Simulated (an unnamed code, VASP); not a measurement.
## ZnSe (Stilleite): VASP beside the unnamed code

Wanted: the spread between two codes on one cell, functional and k mesh. The cell is taken from a series of runs on this material, whose earlier steps may have relaxed, scaled, displaced or heated it; both programs get it as it stands.

Method: plane waves, with VASP 6.6.1 beside it; PBE0 form with 15 % exact exchange with an exact-exchange share of 0.15, in the unnamed code.

## (1) The structure

It takes space group F-43m (No. 216, cubic). The conventional cell has a = 5.668 Å, b = 5.668 Å, c = 5.668 Å, α = 90.00°, β = 90.00°, γ = 90.00°. Zn has 4 Se at 2.45 Å nearest. Nearest to Se lie 4 Zn at 2.45 Å. Farther neighbours and most contacts between anions are not listed.

## (2) VASP: G0W0 gap, PBE0 form with 15 % exact exchange with an exact-exchange share of 0.15

Quasiparticle shifts depend on high empty states and on the cores, so they are the hardest test of two PAW sets.

Lines of VASP's logs that name or quote its potential files are left out.

The run reads the wave functions of an earlier VASP run, which isn't shown here.

INCAR

```
SYSTEM = ZnSe
PREC = Accurate
ENCUT = 430
ISMEAR = 0
SIGMA = 0.01
LREAL = .FALSE.
LHFCALC = .TRUE.
AEXX = 0.15
GGA = PE
LASPH = .TRUE.
NBANDS = 208
PRECFOCK = Fast
ALGO = EVGW0
NELMGW = 1
ENCUTGW = 150
NOMEGA = 64
NBANDSGW = 24
LWAVE = .FALSE.
LCHARG = .FALSE.
```

POSCAR

```
ZnSe
1.0
    0.0000000000      2.8338000000      2.8338000000
    2.8338000000      0.0000000000      2.8338000000
    2.8338000000      2.8338000000      0.0000000000
Zn Se
1 1
Direct
    0.0000000000      0.0000000000      0.0000000000
    0.2500000000      0.2500000000      0.2500000000
```

KPOINTS

```
Automatic mesh
0
Gamma
6 6 6
0 0 0
```

PAW data sets: Zn_sv_GW and Se_GW (PBE family, release 64).

Run with:

```
mpirun -np 8 vasp_std
```

Numbers of over 12 decimals in the logs are rounded to 6 here.

Log:

```text
[banner, memory and clock lines left out]
running    8 mpi-ranks, on    1 nodes
 distrk:  each k-point on    8 cores,    1 groups
 distr:  one band on    1 cores,    8 groups

 POSCAR found type information on POSCAR ZnSe
 POSCAR found :  2 types and       2 ions
|                                                                             |
|           W    W    AA    RRRRR   N    N  II  N    N   GGGG   !!!           |
|           W    W   A  A   R    R  NN   N  II  NN   N  G    G  !!!           |
|           W    W  A    A  R    R  N N  N  II  N N  N  G       !!!           |
|           W WW W  AAAAAA  RRRRR   N  N N  II  N  N N  G  GGG   !            |
|           WW  WW  A    A  R   R   N   NN  II  N   NN  G    G                |
|           W    W  A    A  R    R  N    N  II  N    N   GGGG   !!!           |
|                                                                             |
|     For optimal performance we recommend to set                             |
|       NCORE = 2 up to number-of-cores-per-socket                            |
|     NCORE specifies how many cores store one orbital (NPAR=cpu/NCORE).      |
|     This setting can greatly improve the performance of VASP for DFT.       |
|     The default, NCORE=1 might be grossly inefficient on modern             |
|     multi-core architectures or massively parallel machines. Do your [...]  |
|     Unfortunately you need to use the default for GW and RPA                |
|     calculations (for HF NCORE is supported but not extensively tested      |
|     yet).                                                                   |
|                                                                             |

|                                                                             |
|           W    W    AA    RRRRR   N    N  II  N    N   GGGG   !!!           |
|           W    W   A  A   R    R  NN   N  II  NN   N  G    G  !!!           |
|           W    W  A    A  R    R  N N  N  II  N N  N  G       !!!           |
|           W WW W  AAAAAA  RRRRR   N  N N  II  N  N N  G  GGG   !            |
|           WW  WW  A    A  R   R   N   NN  II  N   NN  G    G                |
|           W    W  A    A  R    R  N    N  II  N    N   GGGG   !!!           |
|                                                                             |
|     The default for ENCUTGWSOFT is different in this version of VASP.       |
|     please manually set ENCUTGWSOFT =150 in the INCAR file.                 |
|                                                                             |

 LDA part: xc-table for (Slater+PW92), standard interpolation
 found WAVECAR, reading the header
 POSCAR, INCAR and KPOINTS ok, starting setup
 FFT: planning ... GRIDC
 FFT: planning ... GRID_SOFT
 FFT: planning ... GRID
 reading WAVECAR
 the WAVECAR file was read successfully
 initial charge from wavefunction

 The Fermi energy was updated, please check that it is located mid-gap
 values below the HOMO (VB) or above the LUMO (CB) will cause erroneous energies
 E-fermi :   3.1339

 calculate exact exchange contribution
 the WAVEDER file was read successfully
|                                                                             |
|           W    W    AA    RRRRR   N    N  II  N    N   GGGG   !!!           |
|           W    W   A  A   R    R  NN   N  II  NN   N  G    G  !!!           |
|           W    W  A    A  R    R  N N  N  II  N N  N  G       !!!           |
|           W WW W  AAAAAA  RRRRR   N  N N  II  N  N N  G  GGG   !            |
|           WW  WW  A    A  R   R   N   NN  II  N   NN  G    G                |
|           W    W  A    A  R    R  N    N  II  N    N   GGGG   !!!           |
|                                                                             |
|     Automatic setting of frequency mesh for GW failed. Frequency mesh       |
|     properly not suitable for determining QP energies. Consider             |
|     increasing number of kpoints.                                           |
|                                                                             |

energies w=
    0.000    0.000    1.392    0.000    2.781    0.000    4.164    0.000
    5.538    0.000    6.902    0.000    8.252    0.000    9.587    0.000
   10.906    0.000   12.208    0.000   13.493    0.000   14.760    0.000
   16.011    0.000   17.245    0.000   18.463    0.000   19.667    0.000
   20.858    0.000   22.039    0.000   23.209    0.000   24.372    0.000
   25.530    0.000   26.685    0.000   27.838    0.000   28.994    0.000
   30.154    0.000   31.320    0.000   32.497    0.000   33.686    0.000
   34.892    0.000   36.118    0.000   37.367    0.000   38.645    0.000
   39.954    0.000   41.301    0.000   42.691    0.000   44.129    0.000
   45.623    0.000   47.181    0.000   48.810    0.000   50.520    0.000
   52.324    0.000   54.233    0.000   56.263    0.000   58.430    0.000
   60.756    0.000   63.264    0.000   65.983    0.000   68.948    0.000
   72.200    0.000   75.791    0.000   79.784    0.000   84.257    0.000
   89.312    0.000   95.075    0.000  101.717    0.000  109.459    0.000
  118.606    0.000  129.584    0.000  143.000    0.000  159.767    0.000
  181.303    0.000  209.954    0.000  249.889    0.000  309.309    0.000
 responsefunction array rank=     200
 LDA part: xc-table for (Slater+PW92), standard interpolation

 allocating   8 responsefunctions rank=   200
 shmem allocating  64 responsefunctions rank=   200
 response function shared by NCSHMEM nodes    1
 Doing            8  frequencies on each core in blocks of           64
NQ=   1    0.0000    0.0000    0.0000,
|.........|.........|.........|.........|.........|.........|.........|.........
 performed       1254000 updates of chi_q(r,r)
 total number of BLAS operations        328.88 Gflops
NQ=   2    0.1667    0.0000    0.0000,
|.........|.........|.........|.........|.........|.........|.........|.........
 performed       3187000 updates of chi_q(r,r)
 total number of BLAS operations        786.56 Gflops
NQ=   3    0.3333    0.0000    0.0000,
|.........|.........|.........|.........|.........|.........|.........|.........
 performed       5120000 updates of chi_q(r,r)
 total number of BLAS operations       1321.76 Gflops
NQ=   4    0.5000    0.0000    0.0000,
|.........|.........|.........|.........|.........|.........|.........|.........
 performed       6814000 updates of chi_q(r,r)
 total number of BLAS operations       1760.89 Gflops
NQ=   5    0.1667    0.1667    0.0000,
|.........|.........|.........|.........|.........|.........|.........|.........
 performed       8747000 updates of chi_q(r,r)
 total number of BLAS operations       2267.71 Gflops
NQ=   6    0.3333    0.1667    0.0000,
|.........|.........|.........|.........|.........|.........|.........|.........
 performed      11539000 updates of chi_q(r,r)
 total number of BLAS operations       3074.15 Gflops
NQ=   7    0.5000    0.1667    0.0000,
|.........|.........|.........|.........|.........|.........|.........|.........
 performed      14331000 updates of chi_q(r,r)
 total number of BLAS operations       3880.60 Gflops
NQ=   8   -0.3333    0.1667    0.0000,
|.........|.........|.........|.........|.........|.........|.........|.........
 performed      17123000 updates of chi_q(r,r)
 total number of BLAS operations       4687.04 Gflops
NQ=   9   -0.1667    0.1667    0.0000,
|.........|.........|.........|.........|.........|.........|.........|.........
 performed      19595000 updates of chi_q(r,r)
 total number of BLAS operations       5356.83 Gflops
NQ=  10    0.3333    0.3333    0.0000,
|.........|.........|.........|.........|.........|.........|.........|.........
 performed      21528000 updates of chi_q(r,r)
 total number of BLAS operations       5939.06 Gflops
NQ=  11    0.5000    0.3333    0.0000,
|.........|.........|.........|.........|.........|.........|.........|.........
 performed      24320000 updates of chi_q(r,r)
 total number of BLAS operations       6762.58 Gflops
NQ=  12   -0.3333    0.3333    0.0000,
|.........|.........|.........|.........|.........|.........|.........|.........
 performed      26792000 updates of chi_q(r,r)
 total number of BLAS operations       7447.00 Gflops
NQ=  13    0.5000    0.5000    0.0000,
|.........|.........|.........|.........|.........|.........|.........|.........
 performed      28346000 updates of chi_q(r,r)
 total number of BLAS operations       7895.91 Gflops
NQ=  14    0.5000    0.3333    0.1667,
|.........|.........|.........|.........|.........|.........|.........|.........
 performed      31437000 updates of chi_q(r,r)
 total number of BLAS operations       8779.48 Gflops
NQ=  15   -0.3333    0.3333    0.1667,
|.........|.........|.........|.........|.........|.........|.........|.........
 performed      34369000 updates of chi_q(r,r)
 total number of BLAS operations       9662.32 Gflops
NQ=  16   -0.3333    0.5000    0.1667,
|.........|.........|.........|.........|.........|.........|.........|.........
 performed      36851000 updates of chi_q(r,r)
 total number of BLAS operations      10425.38 Gflops
 resolving degeneracies of screened two electron integrals

 calculate QP shifts <psi_nk| G(iteration)W_0 |psi_nk>: iteration 1
 entering main loop
```

OUTCAR, selected parts (step 2):

```text
ion  position               nearest neighbor table
   1  0.000  0.000  0.000-   2 2.45   2 2.45   2 2.45   2 2.45
   2  0.250  0.250  0.250-   1 2.45   1 2.45   1 2.45   1 2.45

  LATTYP: Found a face centered cubic cell.
 ALAT       =     5.6676000000

 Subroutine GETGRP returns: Found 24 space group operations
 (whereof 24 operations were pure point group operations)

The static configuration has the point symmetry T_d .

 Found     16 irreducible k-points:

   k-points           NKPTS =     16   k-points in BZ     NKDIM =    216   number of bands    NBANDS=    208

   dimension x,y,z NGX =    28 NGY =   28 NGZ =   28
   dimension x,y,z NGXF=    56 NGYF=   56 NGZF=   56

   ENCUT  =  430.0 eV  31.60 Ry    5.62 a.u.   6.78  6.78  6.78*2*pi/ulx,y,z

   NELECT =      26.0000    total number of electrons

  energy-cutoff  :      430.00
  volume of cell :       45.51
      direct lattice vectors                 reciprocal lattice vectors
     0.000000000  2.833800000  2.833800000    -0.176441527  0.176441527  0.176441527
     2.833800000  0.000000000  2.833800000     0.176441527 -0.176441527  0.176441527
     2.833800000  2.833800000  0.000000000     0.176441527  0.176441527 -0.176441527

 k-points in reciprocal lattice and weights: Automatic mesh
   0.00000000  0.00000000  0.00000000       0.005
   0.16666667  0.00000000  0.00000000       0.037
   0.33333333  0.00000000  0.00000000       0.037
   0.50000000  0.00000000  0.00000000       0.019
   0.16666667  0.16666667  0.00000000       0.028
   0.33333333  0.16666667  0.00000000       0.111
   0.50000000  0.16666667  0.00000000       0.111
  -0.33333333  0.16666667  0.00000000       0.111
  -0.16666667  0.16666667  0.00000000       0.056
[...]
-0.33333333  0.33333333  0.16666667       0.111
  -0.33333333  0.50000000  0.16666667       0.056

 E-fermi :   3.1339

 QP shifts <psi_nk| G(iteration)W_0 |psi_nk>: iteration 1
 for sc-GW calculations column KS-energies equals QP-energies in previous step
 and V_xc(KS)=  KS-energies - (<T + V_ion + V_H > + <T+V_H+V_ion>^1  + <V_x>^1)
 k-point   1 :       0.0000    0.0000    0.0000
  band No.  KS-energies  QP-energies   sigma(KS)   V_xc(KS)     V^pw_x(r,r')   Z            occupation Imag(sigma)
    ...
     10      -5.2641      -6.1196     -34.4677     -33.3077     -42.7879       0.7375       2.0000       0.8320
     11       1.9789       1.4598     -15.8303     -15.1877     -17.4163       0.8080       2.0000       0.3170
     12       1.9789       1.4598     -15.8303     -15.1877     -17.4163       0.8080       2.0000       0.3170
     13       1.9789       1.4598     -15.8303     -15.1877     -17.4163       0.8080       2.0000       0.3170
     14       4.2889       4.5293     -10.1874     -10.4774      -6.7454       0.8288       0.0000      -0.3054
     15       8.8891       9.0778      -9.6201      -9.8494      -5.6487       0.8231       0.0000      -0.4359
     16       8.8891       9.0778      -9.6201      -9.8494      -5.6487       0.8231       0.0000      -0.4359
     17       8.8891       9.0778      -9.6201      -9.8494      -5.6487       0.8231       0.0000      -0.4359
    ...

 k-point   2 :       0.1667    0.0000    0.0000
  band No.  KS-energies  QP-energies   sigma(KS)   V_xc(KS)     V^pw_x(r,r')   Z            occupation Imag(sigma)
    ...
     10      -5.2659      -6.1200     -34.4566     -33.2970     -42.7772       0.7365       2.0000       0.8328
     11       0.0223      -0.5196     -15.1593     -14.4854     -17.0005       0.8041       2.0000       0.3949
     12       1.7165       1.1821     -15.5675     -14.9056     -17.1749       0.8073       2.0000       0.3273
     13       1.7165       1.1821     -15.5675     -14.9056     -17.1749       0.8073       2.0000       0.3273
     14       5.5621       5.7912     -10.4827     -10.7608      -6.9599       0.8239       0.0000      -0.3323
     15       8.9420       9.1099      -9.7405      -9.9447      -5.7806       0.8227       0.0000      -0.4495
     16       9.3095       9.5098      -9.7365      -9.9803      -5.6852       0.8219       0.0000      -0.4582
     17       9.3095       9.5098      -9.7365      -9.9803      -5.6852       0.8219       0.0000      -0.4582
    ...

 k-point   3 :       0.3333    0.0000    0.0000
  band No.  KS-energies  QP-energies   sigma(KS)   V_xc(KS)     V^pw_x(r,r')   Z            occupation Imag(sigma)
    ...
     10      -5.2593      -6.1128     -34.4922     -33.3350     -42.8246       0.7376       2.0000       0.8346
     11      -2.3192      -2.9786     -14.9592     -14.1293     -17.6065       0.7944       2.0000       0.5891
     12       1.2689       0.7079     -15.1525     -14.4558     -16.8119       0.8053       2.0000       0.3484
     13       1.2689       0.7079     -15.1525     -14.4558     -16.8119       0.8053       2.0000       0.3484
     14       5.7153       5.9490     -10.1385     -10.4213      -6.5160       0.8261       0.0000      -0.3450
     15       9.5690       9.7551      -9.6205      -9.8471      -5.6005       0.8216       0.0000      -0.4678
     16       9.5690       9.7551      -9.6205      -9.8471      -5.6005       0.8216       0.0000      -0.4678
     17      10.6958      10.8489      -9.4797      -9.6671      -5.1187       0.8172       0.0000      -0.5814
    ...

 k-point   4 :       0.5000    0.0000    0.0000
  band No.  KS-energies  QP-energies   sigma(KS)   V_xc(KS)     V^pw_x(r,r')   Z            occupation Imag(sigma)
    ...
     10      -5.0910      -5.9225     -34.1293     -33.0075     -42.3726       0.7412       2.0000       0.8477
     11      -3.4871      -4.1979     -12.6939     -11.7984     -15.2157       0.7938       2.0000       0.6980
     12       1.0729       0.5007     -14.9666     -14.2550     -16.6474       0.8041       2.0000       0.3579
     13       1.0729       0.5007     -14.9666     -14.2550     -16.6474       0.8041       2.0000       0.3579
     14       5.5699       5.7991     -10.1816     -10.4588      -6.6042       0.8267       0.0000      -0.3390
     15       9.4535       9.6240      -9.5138      -9.7209      -5.5730       0.8232       0.0000      -0.4581
     16       9.4535       9.6240      -9.5138      -9.7209      -5.5730       0.8232       0.0000      -0.4581
     17      11.6604      11.6687      -8.2161      -8.2262      -3.7862       0.8197       0.0000      -0.6415
    ...

[... 4 further parts left out ...]
```

## Correction: the frequency grid was too coarse

The log of VASP's run of step 2 holds a warning that should have been acted on:

```text
 -----------------------------------------------------------------------------
|                                                                             |
|           W    W    AA    RRRRR   N    N  II  N    N   GGGG   !!!           |
|           W    W   A  A   R    R  NN   N  II  NN   N  G    G  !!!           |
|           W    W  A    A  R    R  N N  N  II  N N  N  G       !!!           |
|           W WW W  AAAAAA  RRRRR   N  N N  II  N  N N  G  GGG   !            |
|           WW  WW  A    A  R   R   N   NN  II  N   NN  G    G                |
|           W    W  A    A  R    R  N    N  II  N    N   GGGG   !!!           |
|                                                                             |
|     Automatic setting of frequency mesh for GW failed. Frequency mesh       |
|     properly not suitable for determining QP energies. Consider             |
|     increasing number of kpoints.                                           |
|                                                                             |
 -----------------------------------------------------------------------------
```

With NOMEGA = 64 and the range left to VASP, the grid reaches 309 eV, and near 10 eV its points lie 1.32 eV apart. Its first step, 1.39 eV, is too large beside a starting gap of 2.31 eV. The warning suggests more k points, but the grid itself can be refined on the same mesh. A coarse grid also brings a wide broadening, because the default CSHIFT goes as OMEGAMAX/NOMEGA, and that shifts the quasiparticle levels.

The rerun takes more frequencies, sets the end of the grid's dense part (OMEGAMAX), and fixes CSHIFT so that grid and broadening can be tested one at a time. After a fresh ground state and empty bands, the GW step runs with these changes:

```diff
-NOMEGA = 64
+NOMEGA = 384
+MAXMEM = 1400
+OMEGAMAX = 30
+CSHIFT = 0.2
```

MAXMEM only caps each rank's memory. Started by `mpirun -np 16 vasp_std`, it gives these band edges in OUTCAR:

```text
 k-point   1 :       0.0000    0.0000    0.0000
  band No.  KS-energies  QP-energies   sigma(KS)   V_xc(KS)     V^pw_x(r,r')   Z            occupation Imag(sigma)
    ...
     13       1.9789       1.5640     -15.7115     -15.1877     -17.4163       0.7921       2.0000       0.0249
     14       4.2889       4.3773     -10.3694     -10.4774      -6.7454       0.8182       0.0000      -0.0329
```

All runs of the test:

| run | NOMEGA | OMEGAMAX (eV) | CSHIFT (eV) | spacing near 10 eV (eV) | grid warning | gap (eV) |
| --- | --- | --- | --- | --- | --- | --- |
| first run | 64 | default | default | 1.32 | yes | 3.070 |
| the same again | 64 | default | default | 1.32 | yes | 3.070 |
| test | 192 | 30 | 0.4 | 0.30 | no | 2.826 |
| test | 192 | 30 | 0.2 | 0.30 | no | 2.814 |
| rerun | 384 | 30 | 0.2 | 0.15 | no | 2.813 |

Doubling the grid from 192 to 384 points moves the gap by 1 meV, and the warning is gone. Halving the broadening from 0.4 to 0.2 eV moves it by 11 meV. That leaves about 0.02 eV of doubt from the frequency integration. Differences are taken before rounding. The first run was on 8 MPI ranks of AMD EPYC 9R45 (Zen 5), shared host. The new runs used another build of VASP 6.6.1, on 16 MPI ranks of AMD EPYC (Zen 4) in a virtual machine, shared host.

The quasiparticle gap on this mesh is 2.81 eV, not 3.07 eV: the first grid put it 0.26 eV (9 %) too high. Anything else that rests on VASP's first quasiparticle levels still carries the first grid's error. Convergence in the bands, the response cutoff and the k mesh is a separate matter, which this test doesn't settle.

(Continued in part 2 of 2.)

[Lines on the potential files, build, host, timing and source positions are cut from VASP's logs without a mark.]

[Logs are printed without paths, hosts, clocks, repeated set-up lines and the standing remarks that a program may print on its own settings, such as how far it seeks lower states.]

[Hosts, paths, dates, database ids (printed as entryN), source tags and the programs' standing remarks are cut or masked in the printed files.]
